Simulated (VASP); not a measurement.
Runs of VASP 6.6.1 on MgO. The structure is that of space group Fm-3m (No. 225), or close to it. The cells are those of the table. 

```csv
task,potentials or basis,cell,cutoff (eV),second run,gap on the mesh (eV),pressure (GPa)
single point,"VASP PAW LDA potentials, release 64 (Mg_sv, O)","a = 2.919 Å, angles 60.0°, 2 atoms",600,valence_matched,5.29,4.5
single point,"VASP PAW LDA potentials, release 64 (Mg_sv, O)","a = 2.869 Å, angles 60.0°, 2 atoms",600,valence_matched,(a),15.7
single point,"VASP PAW LDA potentials, release 64 (Mg, O)","a = 2.930 Å, angles 60.0°, 2 atoms",520,-,5.15,0.3
relaxation of cell and atoms,"VASP PAW LDA potentials, release 64 (Mg, O)","relaxed to 2 GPa from a = 2.941 Å, angles 60.0°, 2 atoms",600,-,(c),2.0
relaxation of cell and atoms,"VASP PAW LDA potentials, release 64 (Mg, O)","relaxed to 1 GPa from a = 2.941 Å, angles 60.0°, 2 atoms",600,-,(b),1.0
```

Alike in all rows: level LDA; no spin polarisation; k mesh 10 × 10 × 10; smearing gaussian 0.01 eV.

Q: Fill in the values left out.

A: (a) 5.85; (b) 5.21; (c) 5.27.

Caveats: the cutoff is under 1.25 times the usual one of these potentials, so pressure, stress and relaxed cells hold a basis-set (Pulay) error (some runs); the cell is relaxed towards a set pressure, so the enthalpy falls and the energy may rise (some runs).

The runs don't all hold the same shells in valence.

A closer look at the VASP input:

A setting needs another look in some of the VASP runs behind these results. With these potentials the plane-wave cutoff is too low for an accurate stress. An incomplete basis shows most in the stress, where it acts as a false pressure (Pulay stress), and so also in a relaxed cell. The usual choice for stresses is about 1.3 times the largest ENMAX.

Each run in the table below was done again with the change shown and all else as before. No other runs are compared here.

| run | change | quantity | first run | second run |
| --- | --- | --- | --- | --- |
| MgO, LDA, 10×10×10 mesh, Mg_sv, input cell of 8.35 Å³ per atom | ENCUT 600 → 650 | pressure (GPa) | 15.68 | 15.25 |
| MgO, LDA, 10×10×10 mesh, Mg_sv, input cell of 8.80 Å³ per atom | ENCUT 600 → 650 | pressure (GPa) | 4.48 | 4.07 |

As far as this setting goes, the second runs' values are the better ones. The other settings and the input cells are as before, and weren't tested. What the text above works out from the first values needs another look.

All runs used VASP 6.6.1, the later ones in a build with local bug fixes that don't change this comparison. The second runs took 5.8 s to 12 s each on one core of an Intel Xeon, on a shared host.

Launch command of the runs: `mpirun -np 1 vasp_std > vasp.out`
